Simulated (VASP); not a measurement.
# PbO (Pm-3m) in VASP: a series of runs

Runs on PbO. Level: LDA. Tasks: G0W0 quasiparticle levels.

All numbers are computed with VASP 6.6.1; they aren't measurements. Logs are shortened: lines on timing, memory, paths and dates and some standing lists are left out, and cuts for length are marked.

## 1. The cell of the first run

Symmetry: Pm-3m, No. 221, cubic system. The conventional cell has a = 3.179 Å, b = 3.179 Å, c = 3.179 Å, α = 90.00°, β = 90.00°, γ = 90.00°. Pb (site symmetry m-3m) has 8 O at 2.75 Å and 6 Pb at 3.18 Å within 3.6 Å. Within 3.6 Å of O (site symmetry m-3m) lie 8 Pb at 2.75 Å and 6 O at 3.18 Å.

## 2. G0W0 quasiparticle levels, LDA

POSCAR

```
PbO
1.0
    3.1793716482      0.0000000000      0.0000000000
    0.0000000000      3.1793716482      0.0000000000
    0.0000000000      0.0000000000      3.1793716482
Pb O
1 1
Direct
    0.0000000000      0.0000000000      0.0000000000
    0.5000000000      0.5000000000      0.5000000000
```

INCAR.step1

```
  ALGO = Normal
  EDIFF = 1E-8
  ENCUT = 500
  ISMEAR = 0
  LASPH = True
  LCHARG = False
  LREAL = False
  LWAVE = True
  NELM = 60
  PREC = Accurate
  SIGMA = 0.01
```

INCAR.step2

```
  ALGO = Exact
  EDIFF = 1E-8
  ENCUT = 500
  ISMEAR = 0
  ISTART = 1
  LASPH = True
  LCHARG = False
  LOPTICS = True
  LREAL = False
  LWAVE = True
  NBANDS = 71
  NELM = 1
  PREC = Accurate
  SIGMA = 0.01
```

INCAR.step3

```
  ALGO = EVGW0
  EDIFF = 1E-8
  ENCUT = 500
  ENCUTGW = 80.0
  ISMEAR = 0
  ISTART = 1
  LASPH = True
  LCHARG = False
  LREAL = False
  LWAVE = False
  NBANDS = 71
  NBANDSGW = 19
  NELMGW = 1
  NOMEGA = 48
  PREC = Accurate
  PRECFOCK = Fast
  SIGMA = 0.01
```

KPOINTS

```
k-points
0
Gamma
  4 4 4
```

Potentials or basis: VASP PAW LDA potentials, release 64 (Pb_d_GW, O_GW).

Started as:

```console
$ cat potpaw_LDA.64/Pb_d_GW/POTCAR potpaw_LDA.64/O_GW/POTCAR > POTCAR
$ cp INCAR.step1 INCAR
$ mpirun -np 1 vasp_std > vasp.out
$ cp INCAR.step2 INCAR
$ mpirun -np 1 vasp_std > vasp.out
$ cp INCAR.step3 INCAR
$ mpirun -np 1 vasp_std > vasp.out
```

OUTCAR:

```text
EDIFF = 1E-8
   ENCUT = 500
   ENCUTGW = 80.0
   ISMEAR = 0
   ISTART = 1
   LASPH = True
   LREAL = False
   NELMGW = 1
   PREC = Accurate
   PRECFOCK = Fast

 ion  position               nearest neighbor table
   1  0.000  0.000  0.000-
   2  0.500  0.500  0.500-

  LATTYP: Found a simple cubic cell.
 ALAT       =     3.1793716482

  Lattice vectors:

 A1 = (   3.1793716482,   0.0000000000,   0.0000000000)
 A2 = (   0.0000000000,   3.1793716482,   0.0000000000)
 A3 = (   0.0000000000,   0.0000000000,   3.1793716482)

Analysis of symmetry for initial positions (statically):
=====================================================================
 Subroutine PRICEL returns:
 Original cell was already a primitive cell.

 Routine SETGRP: Setting up the symmetry group for a
 simple cubic supercell.

 Subroutine GETGRP returns: Found 48 space group operations
 (whereof 48 operations were pure point group operations)
 out of a pool of 48 trial point group operations.

The static configuration has the point symmetry O_h .

Analysis of symmetry for dynamics (positions and initial velocities):
=====================================================================
 Subroutine PRICEL returns:
 Original cell was already a primitive cell.

 Routine SETGRP: Setting up the symmetry group for a
 simple cubic supercell.

 Subroutine GETGRP returns: Found 48 space group operations
 (whereof 48 operations were pure point group operations)
 out of a pool of 48 trial point group operations.

The dynamic configuration has the point symmetry O_h .

 Subroutine INISYM returns: Found 48 space group operations
 (whereof 48 operations are pure point group operations),
 and found     1 'primitive' translations

----------------------------------------------------------------------------------------

                                     Primitive cell

  volume of cell :      32.1384

  direct lattice vectors                    reciprocal lattice vectors
     3.179371648  0.000000000  0.000000000     0.314527558  0.000000000  0.000000000
     0.000000000  3.179371648  0.000000000     0.000000000  0.314527558  0.000000000
     0.000000000  0.000000000  3.179371648     0.000000000  0.000000000  0.314527558

  length of vectors
     3.179371648  3.179371648  3.179371648     0.314527558  0.314527558  0.314527558

  position of ions in fractional coordinates (direct lattice)
     0.000000000  0.000000000  0.000000000
     0.500000000  0.500000000  0.500000000

  ion indices of the primitive-cell ions
   primitive index   ion index
                 1           1
                 2           2

----------------------------------------------------------------------------------------

 KPOINTS: k-points

Automatic generation of k-mesh.
 Grid dimensions read from file:
 generate k-points for:    4    4    4

 Generating k-lattice:

  Cartesian coordinates                     Fractional coordinates (reciprocal lattice)
     0.078631889  0.000000000  0.000000000     0.250000000  0.000000000  0.000000000
     0.000000000  0.078631889  0.000000000     0.000000000  0.250000000  0.000000000
     0.000000000  0.000000000  0.078631889     0.000000000  0.000000000  0.250000000

  Length of vectors
     0.078631889  0.078631889  0.078631889

  Shift w.r.t. Gamma in fractional coordinates (k-lattice)
     0.000000000  0.000000000  0.000000000

 Subroutine IBZKPT returns following result:
 ===========================================

 Found     10 irreducible k-points:

 Following reciprocal coordinates:
            Coordinates               Weight
  0.000000  0.000000  0.000000      1.000000
  0.250000  0.000000  0.000000      6.000000
  0.500000  0.000000  0.000000      3.000000
  0.250000  0.250000  0.000000     12.000000
  0.500000  0.250000  0.000000     12.000000
  0.500000  0.500000  0.000000      3.000000
  0.250000  0.250000  0.250000      8.000000
  0.500000  0.250000  0.250000     12.000000
  0.500000  0.500000  0.250000      6.000000
  0.500000  0.500000  0.500000      1.000000
   k-points           NKPTS =     10   k-points in BZ     NKDIM =     64   number of bands    NBANDS=     71
   number of dos      NEDOS =    301   number of ions     NIONS =      2
   total plane-waves  NPLWV =  13824
   dimension x,y,z NGX =    24 NGY =   24 NGZ =   24
   dimension x,y,z NGXF=    48 NGYF=   48 NGZF=   48
   ions per type =               1   1
   NGX,Y,Z   is equivalent  to a cutoff of  12.55, 12.55, 12.55 a.u.
   NGXF,Y,Z  is equivalent  to a cutoff of  25.10, 25.10, 25.10 a.u.
 SYSTEM =  unknown system
   PREC   = accura    normal or accurate (medium, high low for compatibility)
   ISTART =      1    job   : 0-new  1-cont  2-samecut
   ICHARG =      0    charge: 1-file 2-atom 10-const
   ISPIN  =      1    spin polarized calculation?
   LNONCOLLINEAR =      F non collinear calculations
   LSORBIT =      F    spin-orbit coupling
   LASPH  =      T    aspherical Exc in radial PAW
   ENCUT  =  500.0 eV  36.75 Ry    6.06 a.u.   5.80  5.80  5.80*2*pi/ulx,y,z
   NELM   =     60;   NELMIN=  2; NELMDL=  0     # of ELM steps
   EDIFF  = 0.1E-07   stopping-criterion for ELM
   LREAL  =      F    real-space projection
   EDIFFG = 0.1E-06   stopping-criterion for IOM
   NSW    =      0    number of steps for IOM
   IBRION =     -1    ionic relax: 0-MD 1-quasi-New 2-CG
   NFREE  =      0    steps in history (QN), initial steepest desc. (CG)
   ISIF   =      0    stress and relaxation
   ISYM   =      3    0-nonsym 1-usesym 2-fastsym
   POTIM  = 0.5000    time-step for ionic-motion
   TEBEG  =    0.0;   TEEND  =   0.0 temperature during run
   PSTRESS=    0.0 pullay stress
   NELECT =      22.0000    total number of electrons
   NUPDOWN=      -1.0000    fix difference up-down
   EMIN   =  10.00;   EMAX   =-10.00  energy-range for DOS
   EFERMI =   0.00;   METHOD = LEGACY
   ISMEAR =     0;   SIGMA  =   0.01  broadening in eV -4-tet -1-fermi 0-gaus
   EFERMI_NEDOS =   21; number of points for ismear=-14 and -15
   IALGO  =     38    algorithm
   IMIX   =      4    mixing-type and parameters
     AMIX     =   0.40;   BMIX     =  1.00
     AMIX_MAG =   1.60;   BMIX_MAG =  1.00
  volume/ion in A,a.u.               =      16.07       108.44
  Fermi-wavevector in a.u.,A,eV,Ry     =   1.442805  2.726507 28.323077  2.081687
  Thomas-Fermi vector in A             =   2.561284
   LORBIT       =      0    0 simple, 1 ext, 2 COOP (PROOUT), +10 PAW based schemes
   GGA     = CA    functional components
   LHFCALC =     T    Hartree Fock is set to
   PRECFOCK=fast      Normal, Fast or Accurate (Low or Medium for compatibility)
   ENCUT4O =  -1.0   cutoff for four orbital integrals eV
   NKREDX  =     1    reduce k-point grid by
   NKREDY  =     1    reduce k-point grid by
   NKREDZ  =     1    reduce k-point grid by
   AEXX    =    1.0000 exact exchange contribution
   HFSCREEN=    0.0000 screening length (either q_TF or 0.3 A-1)
   HFSCREENC=   0.0000 screening length for correlation (either q_TF or 0.3 A-1)
   ENCUTFOCK=  -1.0 apply spherical cutoff to Coloumb kernel
   IVDW    =     0    specifies the selected vdW correction
   LEPSILON=     F    determine dielectric tensor
   LRPA    =     F    only Hartree local field effects (RPA)
   LRPAFORCE           =     F    calculate RPA forces
   ENCUTGW             =  80.0    cutoff for response function in eV
   ENCUTGWSOFT         =  64.0    soft cutoff for Coulomb kernel in GW response function in eV
   ENCUTLF             =  -1.0    cutoff for local field effects
   NELMGW              =     1    number of iterations in solving QP/BSE equation
   NELMHF              =     1    number of iterations in the inner HF iteration
   NKREDLFX            =     1    NKREDLFY  =   1   NKREDLFZ  =   1
 non-spin polarized calculation
 Gauss-broadening in eV      SIGMA  =   0.01
  energy-cutoff  :      500.00
  volume of cell :       32.14
 maximum number of plane-waves:       840
 NGX is ok and might be reduce to    24
  NGX = 14; NGY = 14; NGZ = 14
   NGX = 11   NGY = 11   NGZ = 11
 maximum number of plane-waves:        60
 NGX is ok and might be reduce to    10

 QP shifts <psi_nk| G(iteration)W_0 |psi_nk>: iteration 1
 for sc-GW calculations column KS-energies equals QP-energies in previous step
 and V_xc(KS)=  KS-energies - (<T + V_ion + V_H > + <T+V_H+V_ion>^1  + <V_x>^1)

 k-point   1 :       0.0000    0.0000    0.0000
  band No.  KS-energies  QP-energies   sigma(KS)   V_xc(KS)     V^pw_x(r,r')   Z            occupation Imag(sigma)

      1    -134.6861    -162.7801     -29.1111       6.2341     -36.1271       0.7948       2.0000       1.0847
      2     -13.4186     -15.4542     -19.9179     -17.2651     -28.4215       0.7673       2.0000       2.6894
      3     -13.1045     -21.5756     -20.2614      -9.8471     -24.9771       0.8134       2.0000       1.0351
      4     -13.1045     -21.5756     -20.2614      -9.8471     -24.9771       0.8134       2.0000       1.0351
      5     -12.3880     -21.2361     -20.7444      -9.8693     -25.4289       0.8136       2.0000       0.9624
      6     -12.3880     -21.2361     -20.7444      -9.8693     -25.4289       0.8136       2.0000       0.9624
[... 11 lines left out ...]
     18      22.2237      23.6972      -8.5248     -10.2524      -3.2391       0.8530       0.0000      -1.1402
     19      22.2237      23.6972      -8.5248     -10.2524      -3.2391       0.8530       0.0000      -1.1402

 k-point   2 :       0.2500    0.0000    0.0000
  band No.  KS-energies  QP-energies   sigma(KS)   V_xc(KS)     V^pw_x(r,r')   Z            occupation Imag(sigma)

      1    -134.6862    -162.7770     -29.1111       6.2329     -36.1272       0.7948       2.0000       1.0847
      2     -13.0857     -21.5704     -20.2817      -9.8486     -24.9931       0.8133       2.0000       1.0303
      3     -13.0597     -15.5538     -20.3830     -17.1152     -28.6578       0.7632       2.0000       2.5022
      4     -12.8473     -20.8369     -20.4430     -10.5615     -25.4759       0.8085       2.0000       1.1477
      5     -12.4889     -21.2777     -20.6720      -9.8746     -25.3749       0.8140       2.0000       0.9843
      6     -12.4889     -21.2777     -20.6720      -9.8746     -25.3749       0.8140       2.0000       0.9843
[... 11 lines left out ...]
     18      21.6714      22.9110      -9.1425     -10.5894      -3.8767       0.8568       0.0000      -1.2251
     19      21.6714      22.9110      -9.1425     -10.5894      -3.8767       0.8568       0.0000      -1.2251
[... 142 lines left out ...]
      1    -134.6859    -162.8445     -29.1116       6.2329     -36.1271       0.7967       2.0000       1.0848
      2     -13.2650     -19.7006     -20.4696     -12.3640     -26.5271       0.7940       2.0000       1.5711
      3     -12.6934     -21.3482     -20.5046      -9.8768     -25.2389       0.8144       2.0000       1.0258
      4     -12.6934     -21.3482     -20.5046      -9.8768     -25.2389       0.8144       2.0000       1.0258
      5     -12.5359     -21.2715     -20.5924      -9.8643     -25.2360       0.8143       2.0000       0.9708
      6     -12.2215     -21.1453     -20.8234      -9.8678     -25.4371       0.8145       2.0000       0.9370
[... 11 lines left out ...]
     18      24.0111      26.0284     -10.6843     -13.0681      -5.2908       0.8462       0.0000      -1.3140
     19      24.7695      26.3116      -8.8729     -10.6651      -3.5981       0.8604       0.0000      -1.2601

 k-point  10 :       0.5000    0.5000    0.5000
  band No.  KS-energies  QP-energies   sigma(KS)   V_xc(KS)     V^pw_x(r,r')   Z            occupation Imag(sigma)

      1    -134.6859    -162.8265     -29.1117       6.2321     -36.1271       0.7962       2.0000       1.0848
      2     -12.8318     -21.3983     -20.3960      -9.8869     -25.1615       0.8151       2.0000       1.0665
      3     -12.8318     -21.3983     -20.3960      -9.8869     -25.1615       0.8151       2.0000       1.0665
      4     -12.8318     -21.3983     -20.3960      -9.8869     -25.1615       0.8151       2.0000       1.0665
      5     -12.2158     -21.1418     -20.8274      -9.8681     -25.4394       0.8145       2.0000       0.9358
      6     -12.2158     -21.1418     -20.8274      -9.8681     -25.4394       0.8145       2.0000       0.9358
[... 11 lines left out ...]
     18      22.3692      24.1124     -10.4830     -12.5441      -5.2625       0.8458       0.0000      -1.1258
     19      28.0259      30.0447      -9.4526     -11.7817      -4.2529       0.8668       0.0000      -1.3570
```

Wall time 99 s (1 thread of Intel Xeon 6975P-C, shared host); peak memory 0.29 GiB.

Results:

- Band gap on the k mesh, mean-field level: 0.67 eV, indirect (least direct gap 0.80 eV)
- Quasiparticle gap: 1.17 eV
- Least direct quasiparticle gap: 1.38 eV

Caveat: the k points lie up to 0.49 Å⁻¹ apart; screening cutoff and mesh are small and nothing is extrapolated, so the quasiparticle values aren't converged; spin-orbit coupling is left out, which moves the levels of the heavy elements. A k mesh can miss the band edges.

## 3. G0W0 quasiparticle levels, LDA

POSCAR is that of step 2.

INCAR.step1

```
SYSTEM = PbO
ALGO = Normal
EDIFF = 1E-8
ENCUT = 500
GGA = CA
ISMEAR = 0
LASPH = .True.
LCHARG = .False.
LREAL = .False.
LWAVE = .True.
NELM = 60
PREC = Accurate
SIGMA = 0.01
```

INCAR.step2

```
SYSTEM = PbO
ALGO = Exact
EDIFF = 1E-8
ENCUT = 500
GGA = CA
ISMEAR = 0
ISTART = 1
LASPH = .True.
LCHARG = .False.
LOPTICS = .True.
LREAL = .False.
LWAVE = .True.
NBANDS = 71
NELM = 1
PREC = Accurate
SIGMA = 0.01
```

INCAR.step3

```
SYSTEM = PbO
ALGO = EVGW0
EDIFF = 1E-8
ENCUT = 500
ENCUTGW = 80.0
GGA = CA
ISMEAR = 0
ISTART = 1
LASPH = .True.
LCHARG = .False.
LREAL = .False.
LWAVE = .False.
NBANDS = 71
NBANDSGW = 19
NELMGW = 1
NOMEGA = 48
PREC = Accurate
PRECFOCK = Fast
SIGMA = 0.01
```

KPOINTS

```
k-points
0
Gamma
  4 4 4
  0 0 0
```

Potentials or basis: VASP PAW LDA potentials, release 64 (Pb_d_GW, O_GW).

Started as:

```console
$ cat potpaw_LDA.64/Pb_d_GW/POTCAR potpaw_LDA.64/O_GW/POTCAR > POTCAR
$ cp INCAR.step1 INCAR
$ mpirun -np 1 vasp_std > vasp.out
$ cp INCAR.step2 INCAR
$ mpirun -np 1 vasp_std > vasp.out
$ cp INCAR.step3 INCAR
$ mpirun -np 1 vasp_std > vasp.out
```

OUTCAR:

```text
SYSTEM = PbO
   EDIFF = 1E-8
   ENCUT = 500
   ENCUTGW = 80.0
   GGA = CA
   ISMEAR = 0
   ISTART = 1
   LASPH = .True.
   LREAL = .False.
   NELMGW = 1
   PREC = Accurate
   PRECFOCK = Fast

 ion  position               nearest neighbor table
   1  0.000  0.000  0.000-
   2  0.500  0.500  0.500-

  LATTYP: Found a simple cubic cell.
 ALAT       =     3.1793716482

  Lattice vectors:

 A1 = (   3.1793716482,   0.0000000000,   0.0000000000)
 A2 = (   0.0000000000,   3.1793716482,   0.0000000000)
 A3 = (   0.0000000000,   0.0000000000,   3.1793716482)

Analysis of symmetry for initial positions (statically):
=====================================================================
 Subroutine PRICEL returns:
 Original cell was already a primitive cell.

 Routine SETGRP: Setting up the symmetry group for a
 simple cubic supercell.

[... 121 lines left out ...]
   IMIX   =      4    mixing-type and parameters
     AMIX     =   0.40;   BMIX     =  1.00
     AMIX_MAG =   1.60;   BMIX_MAG =  1.00
  volume/ion in A,a.u.               =      16.07       108.44
  Fermi-wavevector in a.u.,A,eV,Ry     =   1.442805  2.726507 28.323077  2.081687
  Thomas-Fermi vector in A             =   2.561284
   LORBIT       =      0    0 simple, 1 ext, 2 COOP (PROOUT), +10 PAW based schemes
   GGA     = CA    functional components
   LHFCALC =     T    Hartree Fock is set to
   PRECFOCK=fast      Normal, Fast or Accurate (Low or Medium for compatibility)
   ENCUT4O =  -1.0   cutoff for four orbital integrals eV
   NKREDX  =     1    reduce k-point grid by
   NKREDY  =     1    reduce k-point grid by
   NKREDZ  =     1    reduce k-point grid by
   AEXX    =    1.0000 exact exchange contribution
   HFSCREEN=    0.0000 screening length (either q_TF or 0.3 A-1)
   HFSCREENC=   0.0000 screening length for correlation (either q_TF or 0.3 A-1)
   ENCUTFOCK=  -1.0 apply spherical cutoff to Coloumb kernel
   IVDW    =     0    specifies the selected vdW correction
   LEPSILON=     F    determine dielectric tensor
   LRPA    =     F    only Hartree local field effects (RPA)
   LRPAFORCE           =     F    calculate RPA forces
   ENCUTGW             =  80.0    cutoff for response function in eV
   ENCUTGWSOFT         =  64.0    soft cutoff for Coulomb kernel in GW response function in eV
   ENCUTLF             =  -1.0    cutoff for local field effects
   NELMGW              =     1    number of iterations in solving QP/BSE equation
   NELMHF              =     1    number of iterations in the inner HF iteration
   NKREDLFX            =     1    NKREDLFY  =   1   NKREDLFZ  =   1
 non-spin polarized calculation
 Gauss-broadening in eV      SIGMA  =   0.01
  energy-cutoff  :      500.00
  volume of cell :       32.14
 maximum number of plane-waves:       840
 NGX is ok and might be reduce to    24
  NGX = 14; NGY = 14; NGZ = 14
   NGX = 11   NGY = 11   NGZ = 11
 maximum number of plane-waves:        60
 NGX is ok and might be reduce to    10

 QP shifts <psi_nk| G(iteration)W_0 |psi_nk>: iteration 1
 for sc-GW calculations column KS-energies equals QP-energies in previous step
 and V_xc(KS)=  KS-energies - (<T + V_ion + V_H > + <T+V_H+V_ion>^1  + <V_x>^1)

 k-point   1 :       0.0000    0.0000    0.0000
  band No.  KS-energies  QP-energies   sigma(KS)   V_xc(KS)     V^pw_x(r,r')   Z            occupation Imag(sigma)

      1    -134.6861    -162.7801     -29.1111       6.2341     -36.1271       0.7948       2.0000       1.0847
      2     -13.4186     -15.4542     -19.9179     -17.2651     -28.4215       0.7673       2.0000       2.6894
      3     -13.1045     -21.5756     -20.2614      -9.8471     -24.9771       0.8134       2.0000       1.0351
      4     -13.1045     -21.5756     -20.2614      -9.8471     -24.9771       0.8134       2.0000       1.0351
      5     -12.3880     -21.2361     -20.7444      -9.8693     -25.4289       0.8136       2.0000       0.9624
      6     -12.3880     -21.2361     -20.7444      -9.8693     -25.4289       0.8136       2.0000       0.9624
[... 205 lines left out ...]
      5     -12.2158     -21.1418     -20.8274      -9.8681     -25.4394       0.8145       2.0000       0.9358
      6     -12.2158     -21.1418     -20.8274      -9.8681     -25.4394       0.8145       2.0000       0.9358
[... 11 lines left out ...]
     18      22.3692      24.1124     -10.4830     -12.5441      -5.2625       0.8458       0.0000      -1.1258
     19      28.0259      30.0447      -9.4526     -11.7817      -4.2529       0.8668       0.0000      -1.3570
```

Run time: 58 s. Hardware: 1 thread of Intel Xeon 6975P-C (Granite Rapids), shared host; peak memory 0.29 GiB.

Results:

| Property | Result |
| --- | --- |
| Band gap on the k mesh, mean-field level | 0.67 eV, indirect (least direct gap 0.80 eV) |
| Quasiparticle gap | 1.17 eV |
| Least direct quasiparticle gap | 1.38 eV |

Mean-field levels at points of the mesh, in eV from the valence-band top:
| k point | band 8 | band 9 | band 10 | band 11 | band 12 | band 13 | band 14 | band 15 |
| --- | --- | --- | --- | --- | --- | --- | --- | --- |
| (0.00, 0.00, 0.00) | -7.96 | -1.51 | -1.51 | -1.51 | 8.90 | 8.90 | 8.90 | 10.02 |
| (0.50, 0.00, 0.00) | -8.83 | -0.68 | -0.68 | -0.13 | 0.67 | 8.09 | 8.09 | 11.21 |
| (0.50, 0.50, 0.00) | -5.61 | -4.34 | -4.34 | -0.68 | 4.26 | 4.26 | 10.14 | 11.05 |
| (0.50, 0.50, 0.50) | -2.98 | -1.94 | -1.94 | -1.94 | 0.97 | 0.97 | 0.97 | 13.58 |

Caveat: the k points lie up to 0.49 Å⁻¹ apart; screening cutoff and mesh are small and nothing is extrapolated, so the quasiparticle values aren't converged; spin-orbit coupling is left out, which moves the levels of the heavy elements. A k mesh can miss the band edges.

A closer look at the VASP input:

The output of one of the VASP runs behind these results (PbO, GW on LDA, 4×4×4 mesh) holds a warning:

```
Automatic setting of frequency mesh for GW failed. Frequency mesh
properly not suitable for determining QP energies. Consider
increasing number of kpoints.
```

The frequency grid, with NOMEGA = 48 and OMEGAMAX left to VASP, is too coarse for a Kohn–Sham gap of 0.67 eV. The warning speaks of k-points, but it appears when OMEGAMAX/NOMEGA is more than about half the Kohn–Sham gap, and a denser frequency grid ends it on the same k mesh.

So the calculation was run again with these lines in the INCAR, and nothing else changed:

```
NOMEGA = 112
OMEGAMAX = 30
```

The warning no longer appears. A third run, with NOMEGA = 208, tests whether that is enough.

|  | first run | second run | third run |
| --- | --- | --- | --- |
| quasiparticle gap (eV) | 1.17 | 0.66 | 0.63 |
| least direct quasiparticle gap (eV) | 1.38 | 1.29 | 1.27 |

The coarse grid made the gap 0.51 eV wider than the second run's. Refining further moves it by only 0.03 eV, so about 0.63 eV is the value to keep from these settings. The k mesh, the bands and the response cutoff are unchanged, so this says nothing about their convergence.

All runs used VASP 6.6.1, the later ones in a build with local bug fixes that don't change this comparison. The second took 65 s on one core of an Intel Xeon 6975P-C, on a shared host.
